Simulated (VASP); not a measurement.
# PbSe (F-43m) in VASP: G0W0 quasiparticle levels with PBE

Aim: the G0W0 quasiparticle levels of PbSe with PBE.

All numbers are computed with VASP 6.6.1; they aren't measurements. Logs are shortened: lines on timing, memory, paths and dates and some standing lists are left out, and cuts for length are marked.

### 1 The cell of the first run

It takes space group F-43m (No. 216, cubic). Conventional cell: a = 6.846 Å, b = 6.846 Å, c = 6.846 Å, α = 90.00°, β = 90.00°, γ = 90.00°. Pb (site symmetry -43m) has 4 Se at 2.96 Å within 3.9 Å. Se (site symmetry -43m) has 4 Pb at 2.96 Å within 3.9 Å.

### 2 G0W0 quasiparticle levels, PBE

Input file POSCAR:

```
PbSe
1.0
    0.0000000000      3.4232041329      3.4232041329
    3.4232041329      0.0000000000      3.4232041329
    3.4232041329      3.4232041329      0.0000000000
Pb Se
1 1
Direct
    0.0000000000      0.0000000000      0.0000000000
    0.2500000000      0.2500000000      0.2500000000
```

Input file INCAR.step1:

```
PREC = Accurate
ENCUT = 500
EDIFF = 1E-8
ISMEAR = 0
SIGMA = 0.01
LREAL = F
LASPH = T
NELM = 100
ALGO = Normal
LWAVE = T
LCHARG = F
GGA = PE
```

Input file INCAR.step2:

```
PREC = Accurate
ENCUT = 500
EDIFF = 1E-8
ISMEAR = 0
SIGMA = 0.01
LREAL = F
LASPH = T
NELM = 1
ALGO = Exact
LWAVE = T
LCHARG = F
GGA = PE
NBANDS = 41
LOPTICS = T
ISTART = 1
```

Input file INCAR.step3:

```
PREC = Accurate
ENCUT = 500
EDIFF = 1E-8
ISMEAR = 0
SIGMA = 0.01
LREAL = F
LASPH = T
ALGO = EVGW0
LWAVE = F
LCHARG = F
GGA = PE
NELMGW = 1
NBANDS = 41
ENCUTGW = 60.0
NOMEGA = 48
PRECFOCK = Fast
ISTART = 1
NBANDSGW = 19
```

Input file KPOINTS:

```
regular mesh
0
Gamma
  4 4 4
```

Potentials or basis: VASP PAW PBE potentials, release 64 (Pb_d_GW, Se_GW).

On the command line:

```bash
> cat potpaw_PBE.64/Pb_d_GW/POTCAR potpaw_PBE.64/Se_GW/POTCAR > POTCAR
> cp INCAR.step1 INCAR
> mpirun -np 1 vasp_std > vasp.out
> cp INCAR.step2 INCAR
> mpirun -np 1 vasp_std > vasp.out
> cp INCAR.step3 INCAR
> mpirun -np 1 vasp_std > vasp.out
```

OUTCAR:

```text
PREC = Accurate
   ENCUT = 500
   EDIFF = 1E-8
   ISMEAR = 0
   LREAL = F
   LASPH = T
   GGA = PE
   NELMGW = 1
   ENCUTGW = 60.0
   PRECFOCK = Fast
   ISTART = 1

 ion  position               nearest neighbor table
   1  0.000  0.000  0.000-   2 2.96   2 2.96   2 2.96   2 2.96
   2  0.250  0.250  0.250-   1 2.96   1 2.96   1 2.96   1 2.96

  LATTYP: Found a face centered cubic cell.
 ALAT       =     6.8464082658

  Lattice vectors:

 A1 = (   0.0000000000,   3.4232041329,   3.4232041329)
 A2 = (   3.4232041329,   0.0000000000,   3.4232041329)
 A3 = (   3.4232041329,   3.4232041329,   0.0000000000)

Analysis of symmetry for initial positions (statically):
=====================================================================
 Subroutine PRICEL returns:
 Original cell was already a primitive cell.

 Routine SETGRP: Setting up the symmetry group for a
 face centered cubic supercell.

 Subroutine GETGRP returns: Found 24 space group operations
 (whereof 24 operations were pure point group operations)
 out of a pool of 48 trial point group operations.

The static configuration has the point symmetry T_d .

Analysis of symmetry for dynamics (positions and initial velocities):
=====================================================================
 Subroutine PRICEL returns:
 Original cell was already a primitive cell.

 Routine SETGRP: Setting up the symmetry group for a
 face centered cubic supercell.

 Subroutine GETGRP returns: Found 24 space group operations
 (whereof 24 operations were pure point group operations)
 out of a pool of 48 trial point group operations.

The dynamic configuration has the point symmetry T_d .

 Subroutine INISYM returns: Found 24 space group operations
 (whereof 24 operations are pure point group operations),
 and found     1 'primitive' translations

----------------------------------------------------------------------------------------

                                     Primitive cell

  volume of cell :      80.2284

  direct lattice vectors                    reciprocal lattice vectors
     0.000000000  3.423204133  3.423204133    -0.146061988  0.146061988  0.146061988
     3.423204133  0.000000000  3.423204133     0.146061988 -0.146061988  0.146061988
     3.423204133  3.423204133  0.000000000     0.146061988  0.146061988 -0.146061988

  length of vectors
     4.841141712  4.841141712  4.841141712     0.252986784  0.252986784  0.252986784

  position of ions in fractional coordinates (direct lattice)
     0.000000000  0.000000000  0.000000000
     0.250000000  0.250000000  0.250000000

  ion indices of the primitive-cell ions
   primitive index   ion index
                 1           1
                 2           2

----------------------------------------------------------------------------------------

 KPOINTS: regular mesh

Automatic generation of k-mesh.
 Grid dimensions read from file:
 generate k-points for:    4    4    4

 Generating k-lattice:

  Cartesian coordinates                     Fractional coordinates (reciprocal lattice)
    -0.036515497  0.036515497  0.036515497     0.250000000  0.000000000  0.000000000
     0.036515497 -0.036515497  0.036515497     0.000000000  0.250000000  0.000000000
     0.036515497  0.036515497 -0.036515497     0.000000000  0.000000000  0.250000000

  Length of vectors
     0.063246696  0.063246696  0.063246696

  Shift w.r.t. Gamma in fractional coordinates (k-lattice)
     0.000000000  0.000000000  0.000000000

 Subroutine IBZKPT returns following result:
 ===========================================

 Found      8 irreducible k-points:

 Following reciprocal coordinates:
            Coordinates               Weight
  0.000000  0.000000  0.000000      1.000000
  0.250000  0.000000  0.000000      8.000000
  0.500000  0.000000  0.000000      4.000000
  0.250000  0.250000  0.000000      6.000000
  0.500000  0.250000  0.000000     24.000000
 -0.250000  0.250000  0.000000     12.000000
  0.500000  0.500000  0.000000      3.000000
 -0.250000  0.500000  0.250000      6.000000
   k-points           NKPTS =      8   k-points in BZ     NKDIM =     64   number of bands    NBANDS=     41
   number of dos      NEDOS =    301   number of ions     NIONS =      2
   total plane-waves  NPLWV =  46656
   dimension x,y,z NGX =    36 NGY =   36 NGZ =   36
   dimension x,y,z NGXF=    72 NGYF=   72 NGZF=   72
   ions per type =               1   1
   NGX,Y,Z   is equivalent  to a cutoff of  12.36, 12.36, 12.36 a.u.
   NGXF,Y,Z  is equivalent  to a cutoff of  24.72, 24.72, 24.72 a.u.
 SYSTEM =  unknown system
   PREC   = accura    normal or accurate (medium, high low for compatibility)
   ISTART =      1    job   : 0-new  1-cont  2-samecut
   ICHARG =      0    charge: 1-file 2-atom 10-const
   ISPIN  =      1    spin polarized calculation?
   LNONCOLLINEAR =      F non collinear calculations
   LSORBIT =      F    spin-orbit coupling
   LASPH  =      T    aspherical Exc in radial PAW
   ENCUT  =  500.0 eV  36.75 Ry    6.06 a.u.   8.83  8.83  8.83*2*pi/ulx,y,z
   NELM   =     60;   NELMIN=  2; NELMDL=  0     # of ELM steps
   EDIFF  = 0.1E-07   stopping-criterion for ELM
   LREAL  =      F    real-space projection
   EDIFFG = 0.1E-06   stopping-criterion for IOM
   NSW    =      0    number of steps for IOM
   IBRION =     -1    ionic relax: 0-MD 1-quasi-New 2-CG
   NFREE  =      0    steps in history (QN), initial steepest desc. (CG)
   ISIF   =      0    stress and relaxation
   ISYM   =      3    0-nonsym 1-usesym 2-fastsym
   POTIM  = 0.5000    time-step for ionic-motion
   TEBEG  =    0.0;   TEEND  =   0.0 temperature during run
   PSTRESS=    0.0 pullay stress
   NELECT =      22.0000    total number of electrons
   NUPDOWN=      -1.0000    fix difference up-down
   EMIN   =  10.00;   EMAX   =-10.00  energy-range for DOS
   EFERMI =   0.00;   METHOD = LEGACY
   ISMEAR =     0;   SIGMA  =   0.01  broadening in eV -4-tet -1-fermi 0-gaus
   EFERMI_NEDOS =   21; number of points for ismear=-14 and -15
   IALGO  =     38    algorithm
   IMIX   =      4    mixing-type and parameters
     AMIX     =   0.40;   BMIX     =  1.00
     AMIX_MAG =   1.60;   BMIX_MAG =  1.00
  volume/ion in A,a.u.               =      40.11       270.70
  Fermi-wavevector in a.u.,A,eV,Ry     =   1.063587  2.009888 15.391139  1.131217
  Thomas-Fermi vector in A             =   2.199077
   LORBIT       =      0    0 simple, 1 ext, 2 COOP (PROOUT), +10 PAW based schemes
   GGA     = PE    functional components
   LHFCALC =     T    Hartree Fock is set to
   PRECFOCK=fast      Normal, Fast or Accurate (Low or Medium for compatibility)
   ENCUT4O =  -1.0   cutoff for four orbital integrals eV
   NKREDX  =     1    reduce k-point grid by
   NKREDY  =     1    reduce k-point grid by
   NKREDZ  =     1    reduce k-point grid by
   AEXX    =    1.0000 exact exchange contribution
   HFSCREEN=    0.0000 screening length (either q_TF or 0.3 A-1)
   HFSCREENC=   0.0000 screening length for correlation (either q_TF or 0.3 A-1)
   ENCUTFOCK=  -1.0 apply spherical cutoff to Coloumb kernel
   IVDW    =     0    specifies the selected vdW correction
   LEPSILON=     F    determine dielectric tensor
   LRPA    =     F    only Hartree local field effects (RPA)
   LRPAFORCE           =     F    calculate RPA forces
   ENCUTGW             =  60.0    cutoff for response function in eV
   ENCUTGWSOFT         =  48.0    soft cutoff for Coulomb kernel in GW response function in eV
   ENCUTLF             =  -1.0    cutoff for local field effects
   NELMGW              =     1    number of iterations in solving QP/BSE equation
   NELMHF              =     1    number of iterations in the inner HF iteration
   NKREDLFX            =     1    NKREDLFY  =   1   NKREDLFZ  =   1
 non-spin polarized calculation
 Gauss-broadening in eV      SIGMA  =   0.01
  energy-cutoff  :      500.00
  volume of cell :       80.23
 maximum number of plane-waves:      2085
  NGX = 20; NGY = 20; NGZ = 20
   NGX = 17   NGY = 17   NGZ = 17
 maximum number of plane-waves:        92
 NGX is ok and might be reduce to    14

 QP shifts <psi_nk| G(iteration)W_0 |psi_nk>: iteration 1
 for sc-GW calculations column KS-energies equals QP-energies in previous step
 and V_xc(KS)=  KS-energies - (<T + V_ion + V_H > + <T+V_H+V_ion>^1  + <V_x>^1)

 k-point   1 :       0.0000    0.0000    0.0000
  band No.  KS-energies  QP-energies   sigma(KS)   V_xc(KS)     V^pw_x(r,r')   Z            occupation Imag(sigma)

      1    -138.4402    -166.9639     -30.4144       5.4455     -36.1601       0.7954       2.0000       1.2513
      2     -15.7486     -24.5701     -20.6884      -9.8727     -25.2817       0.8156       2.0000       1.2127
      3     -15.7486     -24.5701     -20.6884      -9.8727     -25.2817       0.8156       2.0000       1.2127
      4     -15.7486     -24.5701     -20.6884      -9.8727     -25.2817       0.8156       2.0000       1.2127
      5     -15.7176     -24.5468     -20.6915      -9.8539     -25.2586       0.8147       2.0000       1.1806
      6     -15.7176     -24.5468     -20.6915      -9.8539     -25.2586       0.8147       2.0000       1.1806
[... 11 lines left out ...]
     18      10.0389      10.8822      -4.9349      -5.8969      -1.8061       0.8767       0.0000      -0.9551
     19      10.0389      10.8822      -4.9349      -5.8969      -1.8061       0.8767       0.0000      -0.9551

 k-point   2 :       0.2500    0.0000    0.0000
  band No.  KS-energies  QP-energies   sigma(KS)   V_xc(KS)     V^pw_x(r,r')   Z            occupation Imag(sigma)

      1    -138.4399    -166.8694     -30.4144       5.4472     -36.1600       0.7928       2.0000       1.2512
      2     -15.7619     -24.5291     -20.6395      -9.8872     -25.2546       0.8154       2.0000       1.2298
      3     -15.7442     -24.5624     -20.6935      -9.8731     -25.2849       0.8150       2.0000       1.2096
      4     -15.7442     -24.5624     -20.6935      -9.8731     -25.2849       0.8150       2.0000       1.2096
      5     -15.7169     -24.5322     -20.6936      -9.8544     -25.2614       0.8133       2.0000       1.1814
      6     -15.7169     -24.5322     -20.6936      -9.8544     -25.2614       0.8133       2.0000       1.1814
[... 11 lines left out ...]
     18       9.5296      10.2945      -5.1114      -5.9824      -2.0417       0.8782       0.0000      -0.9313
     19      12.6796      13.9711      -5.5760      -7.0413      -2.3306       0.8814       0.0000      -1.1130

 k-point   3 :       0.5000    0.0000    0.0000
  band No.  KS-energies  QP-energies   sigma(KS)   V_xc(KS)     V^pw_x(r,r')   Z            occupation Imag(sigma)

      1    -138.4399    -166.8794     -30.4144       5.4471     -36.1600       0.7930       2.0000       1.2512
      2     -15.7751     -24.4968     -20.5936      -9.9007     -25.2285       0.8157       2.0000       1.2462
      3     -15.7409     -24.5614     -20.6948      -9.8718     -25.2842       0.8150       2.0000       1.2067
      4     -15.7409     -24.5614     -20.6948      -9.8718     -25.2842       0.8150       2.0000       1.2067
      5     -15.7150     -24.5161     -20.6993      -9.8566     -25.2684       0.8117       2.0000       1.1821
      6     -15.7150     -24.5161     -20.6993      -9.8566     -25.2684       0.8117       2.0000       1.1821
[... 11 lines left out ...]
     18       9.3780      10.5203      -6.2903      -7.6063      -3.2289       0.8680       0.0000      -0.9256
     19      11.0707      12.3705      -6.4603      -7.9477      -3.3085       0.8739       0.0000      -1.0143

 k-point   4 :       0.2500    0.2500    0.0000
  band No.  KS-energies  QP-energies   sigma(KS)   V_xc(KS)     V^pw_x(r,r')   Z            occupation Imag(sigma)
[... 64 lines left out ...]
     18      10.4280      11.5520      -5.7660      -7.0519      -2.6718       0.8741       0.0000      -0.9390
     19      11.4557      12.6665      -5.7315      -7.1154      -2.5526       0.8749       0.0000      -1.0097

 k-point   7 :       0.5000    0.5000    0.0000
  band No.  KS-energies  QP-energies   sigma(KS)   V_xc(KS)     V^pw_x(r,r')   Z            occupation Imag(sigma)

      1    -138.4399    -166.9634     -30.4143       5.4469     -36.1599       0.7954       2.0000       1.2512
      2     -15.7936     -24.5036     -20.5559      -9.9064     -25.2057       0.8179       2.0000       1.2617
      3     -15.7293     -24.5152     -20.7142      -9.8767     -25.3014       0.8107       2.0000       1.2006
      4     -15.7293     -24.5152     -20.7142      -9.8767     -25.3014       0.8107       2.0000       1.2006
      5     -15.7239     -24.5662     -20.6802      -9.8507     -25.2502       0.8165       2.0000       1.1863
      6     -15.7114     -24.4916     -20.7020      -9.8559     -25.2696       0.8095       2.0000       1.1802
[... 11 lines left out ...]
     18      10.9096      12.2460      -6.4338      -7.9716      -3.3784       0.8691       0.0000      -0.9392
     19      10.9096      12.2460      -6.4338      -7.9716      -3.3784       0.8691       0.0000      -0.9392

 k-point   8 :      -0.2500    0.5000    0.2500
  band No.  KS-energies  QP-energies   sigma(KS)   V_xc(KS)     V^pw_x(r,r')   Z            occupation Imag(sigma)

      1    -138.4399    -166.8409     -30.4143       5.4470     -36.1599       0.7920       2.0000       1.2512
      2     -15.7861     -24.4994     -20.5682      -9.9109     -25.2175       0.8176       2.0000       1.2600
      3     -15.7375     -24.5431     -20.6988      -9.8722     -25.2876       0.8133       2.0000       1.2026
      4     -15.7300     -24.5223     -20.7119      -9.8753     -25.2983       0.8114       2.0000       1.2014
      5     -15.7200     -24.5552     -20.6884      -9.8534     -25.2583       0.8154       2.0000       1.1838
      6     -15.7144     -24.5140     -20.6972      -9.8547     -25.2649       0.8116       2.0000       1.1814
[... 11 lines left out ...]
     18      10.3268      11.7594      -6.4714      -8.1266      -3.4044       0.8656       0.0000      -0.9115
     19      12.8968      14.4887      -5.9355      -7.7466      -2.7513       0.8790       0.0000      -1.1014
```

It took 8.1 min on 1 thread of Intel Xeon 8259CL, shared host; peak memory 1.1 GiB.

Results:

* Band gap on the k mesh, mean-field level: 0.62 eV, indirect (least direct gap 1.15 eV)
* Quasiparticle gap: 1.43 eV
* Least direct quasiparticle gap: 2.21 eV

Caveat: screening cutoff and mesh are small and nothing is extrapolated, so the quasiparticle values aren't converged; spin-orbit coupling is left out, which moves the levels of the heavy elements.

A second look at the settings:

The output of the VASP run above holds a warning:

```
Automatic setting of frequency mesh for GW failed. Frequency mesh
properly not suitable for determining QP energies. Consider
increasing number of kpoints.
```

The frequency grid, with NOMEGA = 48 and OMEGAMAX left to VASP, is too coarse for a Kohn–Sham gap of 0.62 eV. The warning speaks of k-points, but it appears when OMEGAMAX/NOMEGA is more than about half the Kohn–Sham gap, and a denser frequency grid ends it on the same k mesh.

So the calculation was run again with these lines in the INCAR, and nothing else changed:

```
NOMEGA = 112
OMEGAMAX = 30
```

The warning no longer appears. A third run, with NOMEGA = 208, tests whether that is enough.

|  | first run | second run | third run |
| --- | --- | --- | --- |
| quasiparticle gap (eV) | 1.43 | 0.66 | 0.64 |
| least direct quasiparticle gap (eV) | 2.21 | 1.38 | 1.36 |

The coarse grid made the gap 0.77 eV wider than the second run's. Refining further moves it by only 0.02 eV, so about 0.64 eV is the value to keep from these settings. The k mesh, the bands and the response cutoff are unchanged, so this says nothing about their convergence.

All runs used VASP 6.6.1, the later ones in a build with local bug fixes that don't change this comparison. The second took 225 s on one core of an Intel Xeon 6975P-C, on a shared host.
